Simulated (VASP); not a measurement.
# SrHfO3: excitons from the Bethe-Salpeter equation, part 2 of 2

Aim: the optical spectrum of SrHfO3 with the electron-hole interaction. The cell has space group Pm-3m. The start is a cell from a database of measured crystal structures.

VASP 6.6.1, plane waves and PAW; the level of theory is named at each step.

So far, lowest excitation (eV): step 6 (BSE, Tamm-Dancoff, BSE on evGW0 on LDA) 5.73; step 7 (triplet excitons) 5.73.

## (8) BSE, full coupling (continued)

Some of the lowest 40 states alone, with states under 2.5 meV apart joined, scaled to the strongest line shown. Exciton lines, with heights relative to the strongest:

```
position (eV)  lines merged  oscillator strength
        5.733             6                   60
        5.765             3                  0.0
        5.986             6                   57
        6.020             6                  0.0
        6.237             3                   32
        6.364             3                  0.0
        6.369             3                  100
        6.447             6                  0.0
        6.483             2                  0.0
        6.488             1                  0.0
```

The lowest excitation lies at 5.732 eV, +0 meV against the Tamm-Dancoff singlet. No second mesh in this session tests these energies, peaks and heights.

## (9) Independent quasiparticles

This step: BSE on evGW0 on LDA, independent quasiparticles; plane waves and PAW (Hf_sv_GW, Sr_sv_GW, O_GW) (VASP 6.6.1).

With LADDER and LHARTREE off the pairs don't interact at all, so the lowest line must equal the direct gap.

Contents of INCAR:

```
SYSTEM = SrHfO3
PREC = Accurate
ENCUT = 440
ISMEAR = 0
SIGMA = 0.01
LREAL = .FALSE.
GGA = CA
NBANDS = 160
LASPH = .TRUE.
ALGO = BSE
NBANDSO = 6
NBANDSV = 4
OMEGAMAX = 25
NEDOS = 1000
CSHIFT = 0.1
PRECFOCK = Fast
LWAVE = .FALSE.
LCHARG = .FALSE.
ENCUTGW = 100
ANTIRES = 0
LADDER = .FALSE.
LHARTREE = .FALSE.
```

Contents of POSCAR:

```
SrHfO3
1.0
    4.1138000000      0.0000000000      0.0000000000
    0.0000000000      4.1138000000      0.0000000000
    0.0000000000      0.0000000000      4.1138000000
Hf Sr O
1 1 3
Direct
    0.0000000000      0.0000000000      0.0000000000
    0.5000000000      0.5000000000      0.5000000000
    0.5000000000      0.0000000000      0.0000000000
    0.0000000000      0.5000000000      0.0000000000
    0.0000000000      0.0000000000      0.5000000000
```

Contents of KPOINTS:

```
Automatic mesh
0
Gamma
6 6 6
0 0 0
```

PAW data sets: Hf_sv_GW, Sr_sv_GW and O_GW (LDA family, release 64).

Started as:

```sh
$ mpirun -np 8 vasp_std
```

Elapsed: 38 s, on 8 MPI ranks of AMD EPYC 7R43, shared host; peak memory 3.8 GiB.

Numbers from this step:

| Quantity | Value |
| --- | --- |
| lowest excitation | 6.174 eV |

The imaginary dielectric function, xx has structure finer than the step of the table below, so its rows give means over 1 eV, whole bins alone (the curve runs from 0 to 25 eV). Peaks (eV: height): 7.9: 5.88, 9.1: 8.12.

From 6 filled and 4 empty bands alone, without any pair above OMEGAMAX = 25 eV, so strength is missing wherever others contribute; lines are broadened by CSHIFT, which also makes the tail under the first line. Table of imaginary dielectric function, xx by photon energy; means over each step:

```
photon energy (eV)  imaginary dielectric function, xx
                 1                            0.00343
                 2                            0.00752
                 3                             0.0133
                 4                             0.0231
                 5                             0.0453
                 6                              0.292
                 7                               1.21
                 8                               4.30
                 9                               5.79
                10                               3.44
                11                               1.33
                12                              0.592
                13                              0.281
                14                             0.0925
                15                             0.0212
                16                             0.0130
                17                            0.00922
                18                            0.00691
                19                            0.00539
                20                            0.00430
                21                            0.00351
                22                            0.00292
                23                            0.00245
                24                            0.00207
```

The lowest excitation lies at 6.174 eV, +443 meV against the Tamm-Dancoff singlet. No second mesh in this session tests these energies, peaks and heights.

## (10) Summary

This step: BSE on evGW0 on LDA; plane waves and PAW (VASP 6.6.1).

This step runs nothing: it gathers the runs above.

Cost is wall time times ranks on a shared host, for this step alone, without the steps before it. Excitations by level:

```
                     level  first excitation (eV)  cost (core minutes)
         BSE, Tamm-Dancoff                  5.732                12.67
          triplet excitons                  5.725                 9.33
        BSE, full coupling                  5.732                26.93
independent quasiparticles                  6.174                 5.07
```

## (11) Summary of results

* BSE, Tamm-Dancoff: lowest vertical excitation 5.732 eV; direct gap 6.174 eV
* triplet excitons: lowest vertical excitation 5.725 eV, dark by spin; direct gap 6.174 eV
* BSE, full coupling: lowest vertical excitation 5.732 eV; direct gap 6.174 eV
* independent quasiparticles: lowest vertical excitation 6.174 eV; direct gap 6.174 eV

What this shows: The Bethe-Salpeter equation puts the lowest vertical singlet excitation at 5.732 eV, 0.44 eV below the direct gap of 6.174 eV; the states within 10 meV of it carry 60 % of the strength of the strongest such group among the lowest 40 states. Attraction and local fields together move the centre of weight of eps2 xx over the computed range by -1.30 eV against the run of independent quasiparticles. Full coupling changes the lowest excitation by +0 meV, which is the error of the Tamm-Dancoff approximation here. The lowest triplet lies 6 meV below the lowest singlet. The spectra were run on one mesh, so the distance from the gap isn't shown to be converged; coarse meshes tend to overstate it. Bands, response cutoff and mesh of the GW step weren't tested in this session. Only vertical pairs enter; the least gap on the mesh is indirect, 5.862 eV, and its phonon-assisted absorption is absent. Only the bands set by NBANDSO and NBANDSV form pairs, and any pair above OMEGAMAX = 25 eV is dropped, so the spectrum is that of this window; the window can cut degenerate bands. Spin-orbit coupling is left out; with Hf and Sr in the cell it can split or shift band edges, by an amount that depends on which atoms form them and isn't tested here. The given cell is kept, although it stands at -7.9 GPa at LDA and ENCUT = 440 eV, which holds the mismatch of the given cell with this functional and any basis-set error; the relaxation of the atoms, at LDA and ENCUT = 520 eV, gave -6.3 GPa. Not tabulated here, as repeats of values shown or as unfit to read for their mesh, reference level or band range: gaps (relaxation); eps2 curves (empty bands); eps1 curves and static values (BSE, empty bands, independent quasiparticles); line lists of runs without attraction (independent quasiparticles).

## Correction: the frequency grid was too coarse

The run discussed here is from an earlier part, so its input isn't shown above.

One setting of the evGW0 run needs a second look, although the log doesn't warn of it: the frequency grid. The input set NOMEGA = 48 and nothing else about the grid, which reaches 261 eV with a spacing of 1.42 eV near 10 eV. Unless CSHIFT is set, fewer frequencies also mean a wider broadening of the response, and a wide broadening shifts the quasiparticle levels.

The cure is more frequencies, with the end of the grid's dense part (OMEGAMAX) set by hand. CSHIFT is fixed as well, or the broadening would change with every grid. After a fresh ground state and empty bands, the GW step runs with these changes:

```diff
-NOMEGA = 48
+NOMEGA = 384
+MAXMEM = 1400
+OMEGAMAX = 30
+CSHIFT = 0.2
```

MAXMEM only caps each rank's memory. One finer run alone wouldn't show convergence, so it is part of a series:

| run | NOMEGA | OMEGAMAX (eV) | CSHIFT (eV) | spacing near 10 eV (eV) | gap (eV) | wall time |
| --- | --- | --- | --- | --- | --- | --- |
| first run | 48 | default | default | 1.42 | 5.862 | 54 min |
| the same again | 48 | default | default | 1.42 | 5.862 | 18 min |
| test | 192 | 30 | 0.4 | 0.30 | 5.741 | 20 min |
| test | 192 | 30 | 0.2 | 0.30 | 5.723 | 20 min |
| rerun | 384 | 30 | 0.2 | 0.15 | 5.719 | 23 min |

Doubling the grid from 192 to 384 points moves the gap by 4 meV. Halving the broadening from 0.4 to 0.2 eV moves it by 18 meV. That leaves about 0.02 eV of doubt from the frequency integration. The first run was on 8 MPI ranks of AMD EPYC 7R43 (Zen 3), shared host. The new runs used another build of VASP 6.6.1, on 32 MPI ranks of AMD EPYC (Zen 4) in a virtual machine, shared host.

The Bethe-Salpeter steps read the quasiparticle levels and the screening, so they were run again on the new ones:

| step | lowest excitation, first (eV) | rerun (eV) | below the direct gap, first (eV) | below it, rerun (eV) | wall time |
| --- | --- | --- | --- | --- | --- |
| BSE, Tamm-Dancoff | 5.732 | 5.591 | 0.443 | 0.437 | 95 s → 27 s |
| triplet excitons | 5.725 | 5.585 | 0.449 | 0.443 | 70 s → 21 s |
| BSE, full coupling | 5.732 | 5.591 | 0.443 | 0.437 | 3.4 min → 53 s |
| independent quasiparticles | 6.174 | 6.029 | 0.000 | 0.000 | 38 s → 14 s |

The quasiparticle gap on this mesh is 5.72 eV, not 5.86 eV: the first grid put it 0.14 eV (2 %) too high. The smallest direct gap goes from 6.17 to 6.03 eV. Anything else that rests on VASP's first quasiparticle levels still carries the first grid's error. Convergence in the bands, the response cutoff and the k mesh is a separate matter, which this test doesn't settle.

[Lines on the potential files, build, host, timing and source positions are cut from VASP's logs without a mark.]

[Logs are printed without paths, hosts, clocks, repeated set-up lines and the standing remarks that a program may print on its own settings, such as how far it seeks lower states.]

[Hosts, paths, dates, database ids (printed as entryN), source tags and the programs' standing remarks are cut or masked in the printed files.]

[Pressures printed for these runs are not shown converged in the cutoff: they can be off by several GPa and have the wrong sign.]

[In band tables of VASP the shares of atoms and orbitals are scaled to a sum of 1 inside the atoms' spheres.]
